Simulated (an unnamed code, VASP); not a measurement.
# One calculation of SiO2, two programs

```
Si O
1.0
    -2.37405    2.37405    3.74400
     2.37405   -2.37405    3.74400
     2.37405    2.37405   -3.74400
Si O
2 4
Direct
  0.00000 0.00000 0.00000
  0.75000 0.25000 0.50000
  0.99838 0.62500 0.87338
  0.37500 0.24838 0.37338
  0.75162 0.12500 0.12662
  0.87500 0.00162 0.62662
```

Alike in both runs: task single point; functional r2SCAN; k mesh 8 × 8 × 8; occupations fermi-dirac, width 3.35 eV; no spin polarisation.

|  | VASP | unnamed code |
| --- | --- | --- |
| version | VASP 6.6.1 | unnamed code |
| potentials or method | VASP PAW PBE potentials, release 64 (Si, O), cutoff 520 eV | scalar-relativistic, plane waves, PAW |
| valence electrons in the cell | 32 | 32 |

VASP gave:

| Item | Value |
| --- | --- |
| gap on the k mesh at the Fermi level (eV) | 7.17 |
| least direct gap on the mesh (eV) | 7.17 |
| pressure (GPa) | 37.8 |
| traceless stress, the component that is largest in VASP (GPa) | 0.51 |
| rms of the force components (eV/Å) | 1.074 |

**Question.** Which values does the unnamed code return?

**Answer.** gap on the k mesh at the Fermi level (eV): 7.28; least direct gap on the mesh (eV): 7.28; pressure (GPa): 42.5; traceless stress, the component that is largest in VASP (GPa): 0.78; rms of the force components (eV/Å): 1.133.

VASP's potentials were made for PBE, not for r2SCAN. Atom by atom the forces differ by 0.059 eV/Å (rms over components). The pressures are high and differ by over a tenth, so treat them with care.

Cost of the runs:

|  | VASP | unnamed code |
| --- | --- | --- |
| wall time | not given | 36 s |
| run on | 1 core | 1 thread |
| processor | Intel Xeon 8259CL | Intel Xeon 6975P-C (Granite Rapids) |
| launch command | `mpirun -np 1 vasp_std > vasp.out` | `dft run input.yaml --threads 1 --pin off --max-ram 2560MiB --backend cpu --events-out ev --progress --plain --runs-dir out` |

Each run was timed once on a shared host, so it is rough. A time includes anything else that the run computed. The unnamed code was a development build. These times show the scale of the cost.

Follow-up:

There is a warning in the output of the VASP run above:

```
Your highest band is occupied at some k-points! Unless you are
performing a calculation for an insulator or semiconductor, without
unoccupied bands, you have included TOO FEW BANDS!! Please increase
the parameter NBANDS in file INCAR to ensure that the highest band
is unoccupied at all k-points. It is always recommended to include
a few unoccupied bands to accelerate the convergence of
molecular-dynamics runs (even for insulators or semiconductors),
since the presence of unoccupied bands improves wavefunction
prediction and helps to suppress 'band-crossings'.
```

With 25 bands the highest one wasn't always empty. A run without an empty band can't tell whether further states should be occupied, and if they should, its results are off.

So the calculation was run again with this line in the INCAR, and nothing else changed:

```
NBANDS = 35
```

The warning no longer appears.

|  | first run | second run |
| --- | --- | --- |
| energy per atom, σ → 0 (eV) | -8.8763 | -8.6048 |
| pressure (GPa) | 37.79 | 42.01 |
| gap on the k mesh (eV) | 7.17 | 7.27 |
| largest force on an atom (eV/Å) | 2.279 | 2.435 |

With the change the energy per atom rises by 0.2715 eV and the pressure rises by 4.22 GPa. As far as this setting goes, the second run's values are the better ones. The other settings and the input cell are as before, and weren't tested.

Both runs used VASP 6.6.1, the later one in a build with local bug fixes that don't change this comparison.
